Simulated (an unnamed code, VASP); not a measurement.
# Cross-check of SnSe2 between VASP and the unnamed code, part 2 of 3

Aim: how closely do two programs agree when they are given the same cell, functional and k mesh? The cell is taken from a series of runs on this material, whose earlier steps may have relaxed, scaled, displaced or heated it; both programs get it as it stands. Other levels of theory on this material are compared in a session of their own.

VASP 6.6.1 and the unnamed code.

So far: Starting point; the unnamed code: zone-centre phonons, LDA.

## 3. VASP: zone-centre phonons, LDA

Level of this step: LDA; plane waves and PAW (Sn_d, Se) (VASP).

The same cell, functional (in two slightly different forms) and mesh now go to VASP, with its own data sets.

Lines of VASP's logs that name or quote its potential files are left out.

File INCAR:

```
SYSTEM = SnSe2
PREC = Accurate
ENCUT = 500
EDIFF = 1E-08
NELM = 120
ISMEAR = 0
SIGMA = 0.01
LREAL = .FALSE.
ALGO = Normal
GGA = CA
NBANDS = 19
LORBIT = 11
LWAVE = .FALSE.
LCHARG = .FALSE.
ISIF = 2
LDIPOL = .TRUE.
IDIPOL = 3
DIPOL = 0.5 0.5 0.334
LVHAR = .TRUE.
IBRION = 8
LEPSILON = .TRUE.
LASPH = .TRUE.
GGA_COMPAT = .FALSE.
EFERMI = MIDGAP
NELMDL = -8
KPAR = 2
```

File POSCAR:

```
SnSe2
1.0
    3.7695304131      0.0000000000      0.0000000000
   -1.8847652065      3.2645090981      0.0000000000
    0.0000000000      0.0000000000     29.9272000000
Sn Se
1 2
Direct
    0.0000000000      0.0000000000      0.3341441899
    0.3333333333      0.6666666667      0.3868853040
    0.6666666667      0.3333333333      0.2814030758
```

File KPOINTS:

```
Automatic mesh
0
Gamma
9 9 1
0 0 0
```

PAW data sets: Sn_d and Se (LDA family, release 64).

Started as:

```sh
> mpirun -np 2 vasp_std
```

Log:

```text
[banner, memory and clock lines left out]
running    2 mpi-ranks, on    1 nodes
 distrk:  each k-point on    1 cores,    2 groups
 distr:  one band on    1 cores,    1 groups

 POSCAR found type information on POSCAR SnSe
 POSCAR found :  2 types and       3 ions
 LDA part: xc-table for (Slater(with rela. corr.)+CA(PZ))
 , standard interpolation
 POSCAR, INCAR and KPOINTS ok, starting setup
 FFT: planning ... GRIDC
 FFT: planning ... GRID_SOFT
 FFT: planning ... GRID
 WAVECAR not read
 entering main loop
       N       E                     dE             d eps       ncg     rms          rms(c)
DAV:   1     0.179556019905E+03    0.17956E+03   -0.10306E+04   552   0.994E+02
DAV:   2     0.709566142687E+01   -0.17246E+03   -0.16917E+03   615   0.219E+02
DAV:   3    -0.133054930836E+02   -0.20401E+02   -0.20347E+02   567   0.894E+01
DAV:   4    -0.139342159791E+02   -0.62872E+00   -0.62767E+00   653   0.187E+01
DAV:   5    -0.139473580812E+02   -0.13142E-01   -0.13141E-01   659   0.269E+00
DAV:   6    -0.139476639236E+02   -0.30584E-03   -0.30584E-03   636   0.335E-01
DAV:   7    -0.139476680860E+02   -0.41623E-05   -0.41622E-05   681   0.408E-02
DAV:   8    -0.139476681898E+02   -0.10385E-06   -0.10378E-06   650   0.560E-03    0.525E+00
DAV:   9    -0.136711093714E+02    0.27656E+00   -0.53275E-01   696   0.778E+00    0.334E+00
DAV:  10    -0.136329913175E+02    0.38118E-01   -0.23172E-01   594   0.315E+00    0.444E-01
DAV:  11    -0.136281766557E+02    0.48147E-02   -0.26457E-02   629   0.168E+00    0.275E-01
DAV:  12    -0.136281031585E+02    0.73497E-04   -0.21027E-03   518   0.282E-01    0.635E-02
DAV:  13    -0.136281490207E+02   -0.45862E-04   -0.14778E-04   652   0.109E-01    0.302E-02
DAV:  14    -0.136282538079E+02   -0.10479E-03   -0.62532E-05   544   0.408E-02    0.101E-02
[...]
DAV:  21    -0.136285591319E+02   -0.23661E-05   -0.72733E-08   526   0.127E-03    0.649E-04
DAV:  22    -0.136285611875E+02   -0.20556E-05   -0.32073E-08   475   0.771E-04    0.253E-04
DAV:  23    -0.136285624802E+02   -0.12926E-05   -0.16796E-08   437   0.421E-04    0.320E-04
DAV:  24    -0.136285631840E+02   -0.70389E-06   -0.81844E-09   467   0.273E-04    0.874E-05
DAV:  25    -0.136285634214E+02   -0.23732E-06   -0.77162E-10   519   0.209E-04    0.106E-04
DAV:  26    -0.136285635071E+02   -0.85730E-07    0.10054E-09   475   0.116E-04    0.203E-05
DAV:  27    -0.136285635217E+02   -0.14623E-07    0.15841E-09   470   0.466E-05    0.539E-06
DAV:  28    -0.136285635297E+02   -0.80149E-08    0.15810E-09   441   0.459E-05
   1 F= -.13628564E+02 E0= -.13628564E+02  d E =0.000000E+00
 Linear response reoptimize wavefunctions to high precision
DAV:   1    -0.136285635313E+02   -0.15812E-08    0.16159E-09   438   0.234E-05
DAV:   2    -0.136285635313E+02   -0.90949E-11    0.16272E-09   331   0.981E-06
DAV:   3    -0.136285635314E+02   -0.11460E-09    0.16239E-09   321   0.537E-06
 Linear response G [H, r] |phi>, progress :
  Direction:   1
       N       E                     dE             d eps       ncg     rms
RMM:   1    -0.531525737938E+02   -0.53153E+02    0.10849E+03   588   0.300E+02
RMM:   2    -0.821694984576E+02   -0.29017E+02   -0.60802E+01   927   0.434E+01
RMM:   3    -0.825171868327E+02   -0.34769E+00   -0.15516E+00   948   0.105E+01
RMM:   4    -0.825619524751E+02   -0.44766E-01   -0.20207E-01   996   0.331E+00
RMM:   5    -0.825672231618E+02   -0.52707E-02   -0.29900E-02  1031   0.129E+00
RMM:   6    -0.825693958995E+02   -0.21727E-02   -0.78537E-03  1013   0.454E-01
RMM:   7    -0.825695540592E+02   -0.15816E-03   -0.15866E-03  1049   0.182E-01
RMM:   8    -0.825695969844E+02   -0.42925E-04   -0.20349E-04  1031   0.661E-02
RMM:   9    -0.825696162481E+02   -0.19264E-04   -0.12428E-04  1042   0.272E-02
RMM:  10    -0.825696039040E+02    0.12344E-04    0.15350E-03  1029   0.113E-02
RMM:  11    -0.825696013516E+02    0.25524E-05    0.25570E-04   992   0.517E-03
RMM:  12    -0.825696058039E+02   -0.44523E-05    0.77323E-05   952   0.264E-03
RMM:  13    -0.825696060051E+02   -0.20121E-06    0.14250E-05   899   0.127E-03
RMM:  14    -0.825696061693E+02   -0.16424E-06    0.25387E-06   733   0.597E-04
RMM:  15    -0.825696062606E+02   -0.91243E-07    0.97548E-06   636   0.410E-04
RMM:  16    -0.825696065494E+02   -0.28878E-06    0.44975E-06   579   0.337E-04
RMM:  17    -0.825696064020E+02    0.14732E-06    0.49531E-06   558   0.309E-04
[...]
RMM:   5    -0.166151466825E+00    0.25087E-01   -0.52304E-02   858   0.911E-01    0.172E-01
RMM:   6    -0.163337594094E+00    0.28139E-02   -0.15700E-03   881   0.218E-01    0.138E-01
RMM:   7    -0.158619760686E+00    0.47178E-02   -0.17963E-03   875   0.156E-01    0.385E-02
RMM:   8    -0.157140330227E+00    0.14794E-02   -0.56419E-04   858   0.736E-02    0.261E-02
RMM:   9    -0.155323241260E+00    0.18171E-02   -0.91272E-04   899   0.776E-02    0.132E-02
RMM:  10    -0.155063515610E+00    0.25973E-03   -0.90394E-05   849   0.240E-02    0.623E-03
RMM:  11    -0.154663881090E+00    0.39963E-03   -0.14403E-04   895   0.246E-02    0.403E-03
RMM:  12    -0.154571944040E+00    0.91937E-04   -0.10962E-04   911   0.122E-02    0.296E-03
RMM:  13    -0.154547265587E+00    0.24678E-04   -0.33665E-04   921   0.949E-03    0.130E-03
RMM:  14    -0.154639243319E+00   -0.91978E-04   -0.62193E-05   911   0.474E-03    0.554E-04
[...]
RMM:  13    -0.215876825228E+00    0.34500E-07    0.23714E-09  2109   0.496E-05    0.183E-06
RMM:  14    -0.215876819770E+00    0.54587E-08   -0.31230E-09  1906   0.282E-05    0.994E-07
 first order change of Fermi-energy   0.59333E-04
 force on displaced ion       1 direction 1 :  -5.678   0.000   0.000
 Born effective charge ion    1 direction 1 :   4.873   0.000   0.000
 Linear response progress:
  Degree of freedom:   2/  4
       N       E                     dE             d eps       ncg     rms          rms(c)
RMM:   1    -0.254494435244E+00   -0.25449E+00    0.13735E+00   608   0.144E+01
RMM:   2    -0.264164437238E+00   -0.96700E-02   -0.35032E-02   895   0.122E+00    0.433E-01
RMM:   3    -0.237427214347E+00    0.26737E-01   -0.26139E-02   930   0.692E-01    0.253E-01
RMM:   4    -0.234083344210E+00    0.33439E-02   -0.15659E-03   901   0.252E-01    0.961E-02
RMM:   5    -0.233136161153E+00    0.94718E-03   -0.15051E-03   900   0.188E-01    0.447E-02
RMM:   6    -0.233223333208E+00   -0.87172E-04    0.30857E-06   967   0.539E-02    0.233E-02
RMM:   7    -0.233217611967E+00    0.57212E-05   -0.67690E-05   906   0.355E-02    0.476E-03
RMM:   8    -0.233241653467E+00   -0.24042E-04   -0.67755E-06   931   0.130E-02    0.376E-03
RMM:   9    -0.233306385265E+00   -0.64732E-04   -0.10714E-05   870   0.934E-03    0.193E-03
RMM:  10    -0.233330882951E+00   -0.24498E-04   -0.71968E-06   906   0.544E-03    0.773E-04
RMM:  11    -0.233340170587E+00   -0.92876E-05   -0.40833E-06   942   0.324E-03    0.542E-04
RMM:  12    -0.233342151516E+00   -0.19809E-05   -0.10952E-05   918   0.243E-03    0.277E-04
RMM:  13    -0.233340959298E+00    0.11922E-05   -0.58056E-06   962   0.921E-04    0.143E-04
RMM:  14    -0.233337715588E+00    0.32437E-05   -0.44107E-07   918   0.797E-04    0.655E-05
RMM:  15    -0.233336761552E+00    0.95404E-06    0.16755E-06   981   0.270E-04    0.779E-05
RMM:  16    -0.233334534337E+00    0.22272E-05    0.36345E-07   905   0.255E-04    0.178E-05
RMM:  17    -0.233334220985E+00    0.31335E-06   -0.15792E-06   959   0.875E-05    0.118E-05
RMM:  18    -0.233333793013E+00    0.42797E-06   -0.40279E-07   923   0.666E-05    0.421E-06
RMM:  19    -0.233333770306E+00    0.22707E-07   -0.17025E-07   982   0.252E-05    0.232E-06
RMM:  20    -0.233333720286E+00    0.50020E-07   -0.25597E-08   874   0.231E-05    0.871E-07
RMM:  21    -0.233333723679E+00   -0.33930E-08   -0.14825E-08   917   0.965E-06    0.937E-07
 first order change of Fermi-energy   0.25727E+00
 force on displaced ion       1 direction 3 :  -0.000  -0.000 -11.734
 Born effective charge ion    1 direction 3 :   0.000   0.000   2.758
 Linear response progress:
  Degree of freedom:   3/  4
       N       E                     dE             d eps       ncg     rms          rms(c)
RMM:   1    -0.791433016510E-01   -0.79143E-01    0.60164E-02  3589   0.145E+00
RMM:   2    -0.786429614908E-01    0.50034E-03   -0.24150E-03  2648   0.294E-01    0.883E-02
RMM:   3    -0.788218901271E-01   -0.17893E-03   -0.29330E-04  2948   0.907E-02    0.447E-02
RMM:   4    -0.790395865736E-01   -0.21770E-03   -0.58679E-05  3002   0.469E-02    0.753E-03
RMM:   5    -0.790653213491E-01   -0.25735E-04   -0.57807E-06  3253   0.150E-02    0.372E-03
RMM:   6    -0.790566194505E-01    0.87019E-05   -0.73915E-07  3157   0.448E-03    0.125E-03
RMM:   7    -0.790588074300E-01   -0.21880E-05   -0.12085E-07  3233   0.154E-03    0.460E-04
RMM:   8    -0.790591014767E-01   -0.29405E-06    0.32222E-08  3320   0.478E-04    0.739E-05
RMM:   9    -0.790590774313E-01    0.24045E-07    0.40256E-07  3346   0.184E-04    0.380E-05
RMM:  10    -0.790589523020E-01    0.12513E-06    0.22164E-08  3314   0.722E-05    0.508E-06
RMM:  11    -0.790589720146E-01   -0.19713E-07    0.52406E-08  3335   0.289E-05    0.226E-06
RMM:  12    -0.790589699597E-01    0.20549E-08    0.18641E-08  3282   0.132E-05    0.127E-06
 first order change of Fermi-energy  -0.27692E-04
 force on displaced ion       2 direction 1 :  -3.236  -0.000  -0.000
 Born effective charge ion    2 direction 1 :  -2.479   0.000  -0.000
 Linear response progress:
  Degree of freedom:   4/  4
       N       E                     dE             d eps       ncg     rms          rms(c)
RMM:   1    -0.134574710050E+00   -0.13457E+00   -0.20544E-02  1076   0.181E+00
RMM:   2    -0.110532591076E+00    0.24042E-01   -0.10801E-02   900   0.549E-01    0.160E-01
RMM:   3    -0.108642336433E+00    0.18903E-02   -0.29962E-03   818   0.236E-01    0.887E-02
RMM:   4    -0.108364912396E+00    0.27742E-03   -0.32104E-04   877   0.983E-02    0.367E-02
RMM:   5    -0.108411928981E+00   -0.47017E-04   -0.10576E-04   908   0.439E-02    0.157E-02
RMM:   6    -0.108518563195E+00   -0.10663E-03   -0.20023E-05   909   0.211E-02    0.649E-03
RMM:   7    -0.108604885848E+00   -0.86323E-04   -0.37756E-06   913   0.796E-03    0.217E-03
RMM:   8    -0.108649696558E+00   -0.44811E-04   -0.14822E-06   834   0.392E-03    0.112E-03
RMM:   9    -0.108704296986E+00   -0.54600E-04   -0.23194E-06   831   0.388E-03    0.688E-04
RMM:  10    -0.108722671010E+00   -0.18374E-04   -0.10898E-06   873   0.235E-03    0.409E-04
RMM:  11    -0.108727118588E+00   -0.44476E-05   -0.33810E-07   941   0.103E-03    0.228E-04
RMM:  12    -0.108729162596E+00   -0.20440E-05   -0.98520E-07   835   0.120E-03    0.993E-05
RMM:  13    -0.108728008096E+00    0.11545E-05    0.14192E-06   951   0.372E-04    0.644E-05
RMM:  14    -0.108726766908E+00    0.12412E-05   -0.72968E-07   919   0.375E-04    0.363E-05
[...]
RMM:  18    -0.108724603749E+00    0.17899E-06   -0.73527E-08   893   0.398E-05    0.235E-06
RMM:  19    -0.108724654247E+00   -0.50498E-07   -0.60768E-08   958   0.130E-05    0.151E-06
RMM:  20    -0.108724756022E+00   -0.10177E-06   -0.36951E-09   844   0.144E-05    0.143E-06
RMM:  21    -0.108724812953E+00   -0.56932E-07   -0.26962E-08   856   0.651E-06    0.105E-06
RMM:  22    -0.108724913656E+00   -0.10070E-06   -0.10133E-08   840   0.675E-06    0.398E-07
RMM:  23    -0.108724937320E+00   -0.23664E-07   -0.48883E-09   722   0.483E-06    0.258E-07
RMM:  24    -0.108724947709E+00   -0.10389E-07   -0.14078E-08   678   0.423E-06    0.118E-07
RMM:  25    -0.108724952390E+00   -0.46803E-08   -0.13234E-08   635   0.396E-06    0.876E-08
 first order change of Fermi-energy   0.51273E+00
 force on displaced ion       2 direction 3 :   0.000  -0.000 -10.662
 Born effective charge ion    2 direction 3 :   0.000   0.000   0.917
 Born effective charges drift removed
 Linear response finished
```

## Correction: the dipole correction in a response run

The input of VASP's phonon run in step 3 combines linear response (IBRION = 8) with the dipole correction (LDIPOL). VASP doesn't warn of that, but in this version the combination can spoil the modes that move atoms along the normal. The modes show it: a free slab can be moved in any direction at no cost, so three of them must be zero, yet only two lie within 10 cm⁻¹ of zero.

The rerun leaves the dipole correction out. Changes to INCAR:

```diff
-LDIPOL = .TRUE.
-IDIPOL = 3
-DIPOL = 0.5 0.5 0.334
-LVHAR = .TRUE.
-KPAR = 2
+KPAR = 4
```

KPAR shares the k points among the ranks. The runs side by side:

| run | LDIPOL |
| --- | --- |
| first run | on |
| rerun | off |
| finite displacements | on |

The modes in cm⁻¹, with imaginary ones negative and each column sorted, so that a row need not be the same vibration throughout:

| no. | first run | rerun | finite displacements |
| --- | --- | --- | --- |
| 1 | -39.5 | -0.3 | -0.2 |
| 2 | -0.3 | -0.3 | -0.2 |
| 3 | -0.3 | 0.0 | 0.0 |
| 4 | 111.6 | 111.6 | 111.6 |
| 5 | 111.6 | 111.6 | 111.6 |
| 6 | 151.2 | 151.2 | 151.1 |
| 7 | 151.2 | 151.2 | 151.1 |
| 8 | 188.6 | 188.5 | 188.5 |
| 9 | 257.5 | 262.8 | 263.0 |

Finite displacements (IBRION = 6) are an independent check, and do work with the dipole correction. Row by row, the rerun and that check differ by at most 0.3 cm⁻¹. The first run was on 2 MPI ranks of Intel Xeon Platinum 8375C at 2.90GHz (Ice Lake), shared host. The new runs used another build of VASP 6.6.1, on 4 MPI ranks of AMD EPYC (Zen 4) in a virtual machine, shared host.

Row by row, the first run and the rerun differ most at no. 1 (-39.5 against -0.3 cm⁻¹) and no. 9 (257.5 against 262.8 cm⁻¹). These values supersede the first ones. Other numbers and conclusions above still rest on the first settings, and may be off too.

[end of part 2 of 3]

[Lines on the potential files, build, host, timing and source positions are cut from VASP's logs without a mark.]

[Logs are printed without paths, hosts, clocks, repeated set-up lines and the standing remarks that a program may print on its own settings, such as how far it seeks lower states.]

[Hosts, paths, dates, database ids (printed as entryN), source tags and the programs' standing remarks are cut or masked in the printed files.]

[VASP runs that did not converge can be left out without a line of their own.]
